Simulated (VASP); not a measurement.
The system is Os.

```xyz
6
Lattice="2.7528 0.0000 0.0000 -1.3764 2.3840 0.0000 0.0000 0.0000 13.0527" Properties=species:S:1:pos:R:3 pbc="T T T"
Os    0.0000    0.0000    0.0000
Os    0.0000    1.5893    2.1755
Os    1.3764    0.7947    4.3509
Os    0.0000    0.0000    6.5264
Os    1.3764    0.7947    8.7018
Os    0.0000    1.5893   10.8773
```

| Property | Result |
| --- | --- |
| Program | VASP 6.6.1 |
| Task | relaxation of cell and atoms |
| Functional | PBE |
| Potentials or basis | VASP PAW PBE potentials, release 64 (Os) |
| Cutoff | 600 eV |
| k mesh | 18 × 18 × 4 |
| Occupations | gaussian, width 0.1 eV |
| Spin | no spin polarisation |

At the start: pressure 1.7 GPa; volume 14.28 Å³/atom.

**Question.** How do energy, volume and symmetry change on relaxing?

**Answer.** Over 12 steps the energy falls by 23.8 meV/atom and the volume is 14.35 Å³/atom (+0.5 %); space group P6_3/mmc (No. 194, to 0.05 Å).

Step by step:
| step | energy change (eV) | largest force (eV/Å) | pressure (GPa) | volume (Å³) |
| --- | --- | --- | --- | --- |
| 1 | 0.0000 | 1.0600 | 1.73 | 85.66 |
| 2 | 0.0073 | 0.1263 | -5.87 | 87.50 |
| 3 | -0.1095 | 0.4623 | -2.68 | 86.55 |
| 4 | -0.0911 | 0.2223 | 8.88 | 84.34 |
| 5 | -0.1318 | 0.1946 | 2.04 | 85.58 |
| 6 | -0.1319 | 0.1748 | -1.35 | 86.47 |
| 7 | -0.1429 | 0.0164 | 0.24 | 86.03 |
| 8 | -0.1429 | 0.0125 | 0.21 | 86.04 |
| 9 | -0.1428 | 0.0121 | -0.61 | 86.22 |
| 10 | -0.1431 | 0.0121 | -0.12 | 86.11 |
| 11 | -0.1431 | 0.0025 | 0.17 | 86.05 |
| 12 | -0.1431 | 0.0070 | 0.04 | 86.08 |

Final structure:
```
Os
1.0
     2.74003    0.00000    0.00000
    -1.37002    2.37294    0.00000
     0.00000    0.00000   13.23866
Os
6
Direct
  0.00000 0.00000 0.00000
  0.33333 0.66667 0.16284
  0.66667 0.33333 0.33716
  0.00000 0.00000 0.50000
  0.66667 0.33333 0.66284
  0.33333 0.66667 0.83716
```

The PBE cell relaxation behind this (6 atoms in its input) took 49 min of wall time on one MPI rank of AMD EPYC 9R45 (Zen 5). Command: `mpirun -np 1 vasp_std > vasp.out`. The host was shared with other jobs.

A closer look at the VASP input:

There is a warning in the output of the VASP run above:

```
Your highest band is occupied at some k-points! Unless you are
performing a calculation for an insulator or semiconductor, without
unoccupied bands, you have included TOO FEW BANDS!! Please increase
the parameter NBANDS in file INCAR to ensure that the highest band
is unoccupied at all k-points. It is always recommended to include
a few unoccupied bands to accelerate the convergence of
molecular-dynamics runs (even for insulators or semiconductors),
since the presence of unoccupied bands improves wavefunction
prediction and helps to suppress 'band-crossings'.
```

With 28 bands the highest one wasn't always empty. A run without an empty band can't tell whether further states should be occupied, and if they should, its results are off.

The run was repeated with this line in the INCAR, all else as before:

```
NBANDS = 40
```

The warning no longer appears.

|  | first run | second run |
| --- | --- | --- |
| relaxed volume per atom (Å³) | 14.35 | 14.35 |
| relaxed length of the first cell vector (Å) | 2.740 | 2.740 |
| relaxed length of the third cell vector (Å) | 13.239 | 13.239 |

Here the values hardly move, which could only be known by checking.

Both runs used VASP 6.6.1, the later one in a build with local bug fixes. The second took 39 min on one core of an Intel Xeon 6975P-C, on a shared host.
